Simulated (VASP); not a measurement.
## SrCrF4: a series over U

Aim: follow the moments and the gap of SrCrF4 as U grows. The start is a cell from a database of measured crystal structures.

Main program and level: VASP 6.6.1; PBEsol, spin-polarised from a ferromagnetic start; plane waves and PAW (Sr_sv, Cr, F), in the first sound run; inputs show where later runs differ.

### 1. The starting structure

It takes space group I4/mcm (No. 140, tetragonal). Conventional cell: a = 5.673 Å, b = 5.673 Å, c = 10.920 Å, α = 90.00°, β = 90.00°, γ = 90.00°. Nearest to Sr lie 8 F at 2.49 Å. Nearest to Cr lie 4 F at 1.99 Å. Nearest to F lie 1 Cr at 1.99 Å and 2 Sr at 2.49 Å. Farther neighbours and most contacts between anions are not listed.

### 2. Series over U, start order fm, U 0

U penalises partly filled orbitals; repeating the run over U shows how far moments and gap depend on it.

Input file INCAR:

```
SYSTEM = SrCrF4
PREC = Normal
ENCUT = 480
EDIFF = 1E-06
NELM = 150
ISMEAR = 0
SIGMA = 0.05
LREAL = .FALSE.
ALGO = Normal
GGA = PS
NBANDS = 55
ISPIN = 2
MAGMOM = 0 0 3 3 0 0 0 0 0 0 0 0
LASPH = .TRUE.
LMAXMIX = 4
LORBIT = 11
LWAVE = .FALSE.
LCHARG = .FALSE.
KPAR = 2
AMIX = 0.2
BMIX = 1E-04
AMIX_MAG = 0.8
BMIX_MAG = 1E-04
NEDOS = 1200
```

Input file POSCAR:

```
SrCrF4
1.0
   -2.8365000000      2.8365000000      5.4600000000
    2.8365000000     -2.8365000000      5.4600000000
    2.8365000000      2.8365000000     -5.4600000000
Sr Cr F
2 2 8
Direct
    0.0000000000      0.0000000000      0.0000000000
    0.5000000000      0.5000000000      0.0000000000
    0.2500000000      0.7500000000      0.5000000000
    0.7500000000      0.2500000000      0.5000000000
    0.4448000000      0.9448000000      0.1372000000
    0.0552000000      0.1924000000      0.5000000000
    0.8076000000      0.3076000000      0.8628000000
    0.6924000000      0.5552000000      0.5000000000
    0.9448000000      0.8076000000      0.5000000000
    0.5552000000      0.0552000000      0.8628000000
    0.3076000000      0.4448000000      0.5000000000
    0.1924000000      0.6924000000      0.1372000000
```

Input file KPOINTS:

```
Automatic mesh
0
Gamma
4 4 4
0 0 0
```

The projector-augmented-wave data sets are Sr_sv, Cr and F (PBE family, release 64).

Started as:

```sh
mpirun -np 2 vasp_std
```

Output:

```text
[banner, memory and clock lines left out]
running    2 mpi-ranks, on    1 nodes
 distrk:  each k-point on    1 cores,    2 groups
 distr:  one band on    1 cores,    1 groups

 POSCAR found type information on POSCAR SrCrF
 POSCAR found :  3 types and      12 ions
|                                                                             |
|               ----> ADVICE to this user running VASP <----                  |
|                                                                             |
|     You enforced a specific xc type in the INCAR file but a different       |
|     [... a line on the potential file left out ...]
|     I HOPE YOU KNOW WHAT YOU ARE DOING!                                     |
|                                                                             |

 LDA part: xc-table for (Slater+PW92), standard interpolation
 POSCAR, INCAR and KPOINTS ok, starting setup
 FFT: planning ... GRIDC
 FFT: planning ... GRID_SOFT
 FFT: planning ... GRID
 WAVECAR not read
 entering main loop
       N       E                     dE             d eps       ncg     rms          rms(c)
DAV:   1     0.118268161082E+04    0.11827E+04   -0.39305E+04  2860   0.156E+03
DAV:   2     0.100707297587E+03   -0.10820E+04   -0.98677E+03  3177   0.443E+02
DAV:   3    -0.702550610453E+02   -0.17096E+03   -0.16642E+03  3448   0.205E+02
DAV:   4    -0.804844201871E+02   -0.10229E+02   -0.10033E+02  4712   0.497E+01
DAV:   5    -0.808317898435E+02   -0.34737E+00   -0.34206E+00  4772   0.686E+00    0.335E+01
DAV:   6    -0.746282140227E+02    0.62036E+01   -0.21951E+01  4438   0.273E+01    0.293E+01
DAV:   7    -0.745022474106E+02    0.12597E+00   -0.35385E+00  3748   0.818E+00    0.226E+01
DAV:   8    -0.743838700075E+02    0.11838E+00   -0.61359E-01  4584   0.389E+00    0.141E+01
DAV:   9    -0.744388605240E+02   -0.54991E-01   -0.31138E-01  3721   0.374E+00    0.164E+00
DAV:  10    -0.744316022379E+02    0.72583E-02   -0.20806E-02  4529   0.910E-01    0.101E+00
DAV:  11    -0.744265753700E+02    0.50269E-02   -0.35587E-02  4234   0.124E+00    0.421E-01
DAV:  12    -0.744271298236E+02   -0.55445E-03   -0.16232E-03  4565   0.228E-01    0.283E-01
DAV:  13    -0.744275816553E+02   -0.45183E-03   -0.52737E-04  3591   0.108E-01    0.926E-02
DAV:  14    -0.744276375737E+02   -0.55918E-04   -0.99918E-05  4345   0.614E-02    0.197E-02
DAV:  15    -0.744276379979E+02   -0.42416E-06   -0.24275E-05  4155   0.309E-02    0.124E-02
DAV:  16    -0.744276393069E+02   -0.13090E-05   -0.83294E-06  3426   0.178E-02    0.406E-03
DAV:  17    -0.744276394368E+02   -0.12990E-06   -0.72988E-07  2057   0.572E-03
   1 F= -.74427639E+02 E0= -.74423015E+02  d E =-.924840E-02  mag=     8.0000
```

The job ended after 2.8 min (2 MPI ranks of AMD EPYC 7R43, shared host; peak memory 0.64 GiB).

Lines that name or quote the potential files are left out of all logs, and their timing lines are given in words.

OUTCAR, selected parts (step 2):

```text
ion  position               nearest neighbor table
   1  0.000  0.000  0.000-   6 2.49   7 2.49  11 2.49  12 2.49   8 2.49   9 2.49   5 2.49  10 2.49
                             4 3.94   3 3.94   3 3.94   4 3.94   3 3.94   4 3.94   4 3.94   3 3.94
   2  0.500  0.500  0.000-   7 2.49   8 2.49   9 2.49  12 2.49   6 2.49  11 2.49  10 2.49   5 2.49
                             3 3.94   4 3.94   3 3.94   4 3.94   3 3.94   4 3.94   3 3.94   4 3.94
   3  0.250  0.750  0.500-   9 1.99  10 1.99  11 1.99  12 1.99   1 3.94   2 3.94   1 3.94   2 3.94
                             1 3.94   2 3.94   1 3.94   2 3.94
   4  0.750  0.250  0.500-   5 1.99   6 1.99   7 1.99   8 1.99   2 3.94   1 3.94   1 3.94   2 3.94
                             1 3.94   2 3.94   2 3.94   1 3.94
   5  0.445  0.945  0.137-   4 1.99   2 2.49   1 2.49
   6  0.055  0.192  0.500-   4 1.99   2 2.49   1 2.49
   7  0.808  0.308  0.863-   4 1.99   2 2.49   1 2.49
   8  0.692  0.555  0.500-   4 1.99   1 2.49   2 2.49
   9  0.945  0.808  0.500-   3 1.99   1 2.49   2 2.49
  10  0.555  0.055  0.863-   3 1.99   2 2.49   1 2.49
  11  0.308  0.445  0.500-   3 1.99   2 2.49   1 2.49
  12  0.192  0.692  0.137-   3 1.99   2 2.49   1 2.49

  LATTYP: Found a body centered tetragonal cell.
 ALAT       =     5.6730000000
 C/A-ratio  =     1.9249074564

 Subroutine GETGRP returns: Found 16 space group operations
 (whereof  8 operations were pure point group operations)

The static configuration has the point symmetry C_4h.
 The point group associated with its full space group is D_4h.

 Found     13 irreducible k-points:

   k-points           NKPTS =     13   k-points in BZ     NKDIM =     13   number of bands    NBANDS=     55

   dimension x,y,z NGX =    36 NGY =   36 NGZ =   36
   dimension x,y,z NGXF=    72 NGYF=   72 NGZF=   72

   ENCUT  =  480.0 eV  35.28 Ry    5.94 a.u.  12.10 12.10 12.10*2*pi/ulx,y,z

   NELECT =      88.0000    total number of electrons

 k-points in reciprocal lattice and weights: Automatic mesh
   0.00000000  0.00000000  0.00000000       0.016
   0.25000000 -0.00000000  0.00000000       0.125
   0.50000000 -0.00000000  0.00000000       0.062
   0.25000000  0.25000000  0.00000000       0.125
   0.50000000  0.25000000  0.00000000       0.250
  -0.25000000  0.25000000  0.00000000       0.062
   0.50000000  0.50000000  0.00000000       0.031
   0.25000000  0.25000000  0.25000000       0.031
  -0.25000000  0.25000000  0.25000000       0.062
   0.50000000  0.50000000  0.25000000       0.062
  -0.25000000  0.50000000  0.25000000       0.125
  -0.25000000 -0.25000000  0.25000000       0.031
   0.50000000  0.50000000  0.50000000       0.016

 average (electrostatic) potential at core
       1 -37.6317       2 -37.6317       3 -45.2152       4 -45.2152       5 -77.6668
       6 -77.6668       7 -77.6668       8 -77.6668       9 -77.6668      10 -77.6668
      11 -77.6668      12 -77.6668

 E-fermi :   3.0484

 spin component 1
 k-point     1 :       0.0000    0.0000    0.0000
  band No.  band energies     occupation
    ...
     44       2.1865      1.00000
     45       2.6017      1.00000
     46       2.6249      1.00000
     47       2.8980      0.99999
     48       2.8981      0.99999
     49       3.1931      0.00002
     50       3.1931      0.00002
     51       4.3043      0.00000
     52       6.8470      0.00000
     53       7.2195      0.00000
    ...

 k-point     2 :       0.2500   -0.0000    0.0000
  band No.  band energies     occupation
    ...
     44       2.1720      1.00000
     45       2.6275      1.00000
     46       2.6288      1.00000
     47       2.9214      0.99984
     48       2.9403      0.99888
     49       3.1446      0.00324
     50       3.1827      0.00007
     51       4.9352      0.00000
     52       7.0730      0.00000
     53       7.3067      0.00000
    ...

 k-point     3 :       0.5000   -0.0000    0.0000
  band No.  band energies     occupation
    ...
     44       2.1648      1.00000
     45       2.6410      1.00000
     46       2.6410      1.00000
     47       3.0095      0.86396
     48       3.0095      0.86387
     49       3.0907      0.11581
     50       3.0907      0.11579
     51       6.3018      0.00000
     52       6.3018      0.00000
     53       7.6302      0.00000
    ...

 k-point     4 :       0.2500    0.2500    0.0000
  band No.  band energies     occupation
    ...
     44       2.1673      1.00000
     45       2.6181      1.00000
     46       2.6928      1.00000
     47       2.8925      0.99999
     48       3.0150      0.82737
     49       3.0802      0.18420
     50       3.2039      0.00001
     51       5.6446      0.00000
     52       7.1174      0.00000
     53       7.3744      0.00000
    ...

 k-point     5 :       0.5000    0.2500    0.0000
  band No.  band energies     occupation
    ...
     44       2.1804      1.00000
     45       2.6239      1.00000
     46       2.7072      1.00000
     47       2.8780      1.00000
     48       2.9779      0.97688
     49       3.1325      0.00863
     50       3.1916      0.00003
     51       6.3288      0.00000
     52       6.7901      0.00000
     53       7.2181      0.00000
    ...

 k-point     6 :      -0.2500    0.2500    0.0000
  band No.  band energies     occupation
    ...
     44       2.1679      1.00000
     45       2.6112      1.00000
     46       2.6684      1.00000
     47       2.8449      1.00000
     48       3.0225      0.76738
     49       3.0839      0.15714
     50       3.2219      0.00000
     51       5.2478      0.00000
     52       7.0015      0.00000
     53       7.5530      0.00000
    ...

  Total       -0.7324945     -0.7324945      1.5852674      0.0000000      0.0000000      0.0000000
  in kB       -6.6787742     -6.6787742     14.4542283      0.0000000      0.0000000      0.0000000
  external PRESSURE =       0.3655600 kB  Pullay stress =       0.0000000 kB

  energy-cutoff  :      480.00
  volume of cell :      175.72
      direct lattice vectors                 reciprocal lattice vectors
    -2.836500000  2.836500000  5.460000000     0.000000000  0.176273577  0.091575092
     2.836500000 -2.836500000  5.460000000     0.176273577  0.000000000  0.091575092
     2.836500000  2.836500000 -5.460000000     0.176273577  0.176273577  0.000000000

 POSITION                                       TOTAL-FORCE (eV/Angst)
 -----------------------------------------------------------------------------------
      0.00000      0.00000      0.00000         0.000000      0.000000      0.000000
      0.00000      0.00000      5.46000        -0.000000      0.000000      0.000000
      2.83650      0.00000      2.73000         0.000000     -0.000000      0.000000
      0.00000      2.83650      2.73000        -0.000000      0.000000      0.000000
      1.80742     -1.02908      6.83810        -0.174952     -0.174952     -0.077050
      1.80742      1.02908     -1.37810        -0.174952      0.174952      0.077050
      1.02908      3.86558      1.37810         0.174952      0.174952     -0.077050
      1.02908      1.80742      4.08190         0.174952     -0.174952      0.077050
      1.02908      1.80742      6.83810         0.174952     -0.174952     -0.077050
      1.02908      3.86558     -1.37810         0.174952      0.174952      0.077050
      1.80742      1.02908      1.37810        -0.174952      0.174952     -0.077050
      1.80742     -1.02908      4.08190        -0.174952     -0.174952      0.077050
 -----------------------------------------------------------------------------------
    total drift:                                0.000000      0.000000     -0.000000

  FREE ENERGIE OF THE ION-ELECTRON SYSTEM (eV)
  ---------------------------------------------------
  free  energy   TOTEN  =       -74.4276394368 eV

  energy  without entropy=      -74.4183910342  energy(sigma->0) =      -74.42301524

 total charge
# of ion       s       p       d       tot
------------------------------------------
    1        1.996   5.774   0.185   7.955
    2        1.996   5.774   0.185   7.955
    3        0.266   0.387   4.276   4.929
    4        0.266   0.387   4.276   4.929
    5        1.739   4.359   0.000   6.098
    6        1.739   4.359   0.000   6.098
    7        1.739   4.359   0.000   6.098
    8        1.739   4.359   0.000   6.098
    9        1.739   4.359   0.000   6.098
   10        1.739   4.359   0.000   6.098
   11        1.739   4.359   0.000   6.098
   12        1.739   4.359   0.000   6.098
--------------------------------------------------
tot         18.436  47.193   8.923  74.553

 magnetization (x)
# of ion       s       p       d       tot
------------------------------------------
    1        0.000   0.001   0.007   0.008
    2        0.000   0.001   0.007   0.008
    3        0.028   0.045   3.606   3.679
    4        0.028   0.045   3.606   3.679
    5        0.002   0.017   0.000   0.019
    6        0.002   0.017   0.000   0.019
    7        0.002   0.017   0.000   0.019
    8        0.002   0.017   0.000   0.019
    9        0.002   0.017   0.000   0.019
   10        0.002   0.017   0.000   0.019
   11        0.002   0.017   0.000   0.019
   12        0.002   0.017   0.000   0.019
--------------------------------------------------
tot          0.077   0.225   7.225   7.527

[... 6 further parts left out ...]
```

The magnetic state follows from one typed start and may not be the lowest. The gap is read on the k-mesh alone, so it is an upper bound where the band edges lie off the mesh. The gap is under twice the smearing width, so the edge states are partly filled and the run can't tell a small gap from a semimetal. The PAW data sets were made with PBE, which is usual practice but a small mismatch for other functionals. The data set Cr keeps the semicore shell frozen, which is cheaper and a little less accurate.

Numbers from this step:

- electronic cycles: 17
- electrons: 88
- free energy (TOTEN): -74.4276 eV
- energy at zero smearing: -74.4230 eV
- Fermi energy: 3.048 eV
- moment of the cell, from the last line of the log: 8 μB
- labelled metallic, from the levels on this mesh: no
- gap on the k-mesh: 0.02810 eV
- least direct gap on the k-mesh: 0.02890 eV

Spin moment in the PAW sphere by atom:

```
atom  spin moment in the PAW sphere (μB)
 Sr1                                0.01
 Sr2                                0.01
 Cr3                                3.68
 Cr4                                3.68
  F5                                0.02
  F6                                0.02
  F7                                0.02
  F8                                0.02
  F9                                0.02
 F10                                0.02
 F11                                0.02
 F12                                0.02
```

The density of states has structure finer than the step of the table below, so its rows give means over 0.5 eV, whole bins alone (the curve runs from -12.0 to 4.44 eV). Peaks (eV: height): total up -6.89: 18.0, -6.21: 13.2, -5.61: 12.3, -0.89: 18.5; total down -6.89: 17.7, -6.66: 17.6, 2.64: 18.8, 2.94: 16.2; Sr p up -6.89: 0.19, -6.21: 0.139, -5.99: 0.188, -5.76: 0.128; Sr p down -6.66: 0.196, -5.91: 0.170, -5.61: 0.144, 2.64: 0.0236; Sr d up -6.89: 0.168, 3.84: 0.359, 4.07: 1.17, 4.29: 1.07.

Means over bins of 0.075 eV. The density of states by energy, zero at the valence-band top; means over each step; 7 of 15 lines; values in states/eV/cell:

```
energy (eV)  total up  total down  Sr p up  Sr p down  Sr d up  Sr d down  Cr s up
       -8.5         0           0        0          0        0          0        0
       -8.0     0.335      0.0306   8.7e-4          0  0.00447     5.0e-4   0.0335
       -7.5      3.10        1.56   0.0140    0.00520   0.0245     0.0159    0.215
       -7.0      12.4        9.14    0.112     0.0586    0.120     0.0949    0.142
       -6.5      9.89        10.6   0.0764      0.111   0.0745      0.104   0.0579
       -6.0      9.39        11.0    0.125      0.134   0.0603     0.0671   0.0160
       -5.5      9.74        11.0   0.0728     0.0922   0.0401     0.0528   0.0123
       -5.0      3.19        4.66  0.00519    0.00980  0.00387    0.00674  0.00110
       -4.5         0     0.00405        0     7.6e-6        0          0        0
       -4.0         0           0        0          0        0          0        0
       -3.5         0           0        0          0        0          0        0
       -3.0         0           0        0          0        0          0        0
       -2.5         0           0        0          0        0          0        0
       -2.0         0           0        0          0        0          0        0
       -1.5    5.6e-4           0        0          0        0          0   6.0e-6
       -1.0      7.80           0  0.00414          0   0.0111          0   0.0307
       -0.5      3.91           0  0.00362          0   0.0108          0  0.00188
        0.0      8.11           0  0.00851          0   0.0296          0  0.00171
        0.5     0.181           0   1.8e-4          0   3.2e-4          0   6.5e-6
        1.0   0.00959           0        0          0        0          0  0.00128
        1.5    0.0305      0.0311   7.7e-5          0        0     3.0e-5  0.00401
        2.0     0.386       0.398  0.00286    0.00189  0.00118     9.9e-4   0.0482
        2.5     0.482        11.4  0.00748     0.0119  0.00579      0.102   0.0623
        3.0     0.455        8.66  0.00795     0.0104   0.0132     0.0714   0.0524
        3.5      1.04       0.798   0.0141     0.0102   0.0723     0.0338   0.0956
        4.0      2.29        2.01   0.0107     0.0134    0.671      0.485   0.0623
```

Force by atom:

```
atom  x (eV/Å)  y (eV/Å)  z (eV/Å)   size
 Sr1     0.000     0.000     0.000  0.000
 Sr2     0.000     0.000     0.000  0.000
 Cr3     0.000     0.000     0.000  0.000
 Cr4     0.000     0.000     0.000  0.000
  F5    -0.175    -0.175    -0.077  0.259
  F6    -0.175     0.175     0.077  0.259
  F7     0.175     0.175    -0.077  0.259
  F8     0.175    -0.175     0.077  0.259
  F9     0.175    -0.175    -0.077  0.259
 F10     0.175     0.175     0.077  0.259
 F11    -0.175     0.175    -0.077  0.259
 F12    -0.175    -0.175     0.077  0.259
```

The density of states is cut at 4.4 eV, since the bands computed begin to run out above.

Energy at zero smearing: -74.42302 eV.

### A fault in the set-up: a gap that belongs to the k mesh

The gap of the density-of-states run in step 2 is read on a 4×4×4 mesh. A mesh only samples the bands, so where they touch or overlap between its points it shows a gap that is too wide, or isn't there at all.

The rerun has a denser mesh, with multiples of six so that it holds the zone's halves and thirds.

KPOINTS:

```
Automatic mesh
0
Gamma
18 18 18
0 0 0
```

VASP rounds the bands to 56 for these ranks. Started by `mpirun -np 16 vasp_std`, it ends with:

```text
DAV:  15    -0.744272130407E+02    0.58439E-06   -0.26200E-05156936   0.343E-02    0.137E-02
DAV:  16    -0.744272146474E+02   -0.16067E-05   -0.99298E-06135216   0.193E-02    0.440E-03
DAV:  17    -0.744272147331E+02   -0.85779E-07   -0.72452E-07 79680   0.541E-03
   1 F= -.74427215E+02 E0= -.74422398E+02  d E =-.963315E-02  mag=     8.0000
```

The runs of the test:

| run | k mesh | gap (eV) | wall time |
| --- | --- | --- | --- |
| first run | 4×4×4 | 0.028 | 2.8 min |
| the same again | 4×4×4 | 0.028 | 29 s |
| test | 6×6×6 | 0.000 | 58 s |
| test | 12×12×12 | 0.000 | 4.4 min |
| rerun | 18×18×18 | 0.000 | 13 min |

The last step of the series changes these results by at most 0.001 eV, which is about how well the rerun is converged in this setting. The first run was on 2 MPI ranks of AMD EPYC 7R43 (Zen 3), shared host. The new runs used another build of VASP 6.6.1, on 16 MPI ranks of AMD EPYC (Zen 3) in a virtual machine, shared host.

The gap goes from 0.028 to 0.000 eV. So there is no gap. These values supersede the first ones. Other numbers and conclusions above still rest on the first settings, and may be off too.

[end of part 1 of 4]

[Lines on the potential files, build, host, timing and source positions are cut from VASP's logs without a mark.]

[Logs are printed without paths, hosts, clocks, repeated set-up lines and the standing remarks that a program may print on its own settings, such as how far it seeks lower states.]

[Hosts, paths, dates, database ids (printed as entryN), source tags and the programs' standing remarks are cut or masked in the printed files.]

[In band tables of VASP the shares of atoms and orbitals are scaled to a sum of 1 inside the atoms' spheres.]

[Runs that stopped without an error message from VASP are left out.]
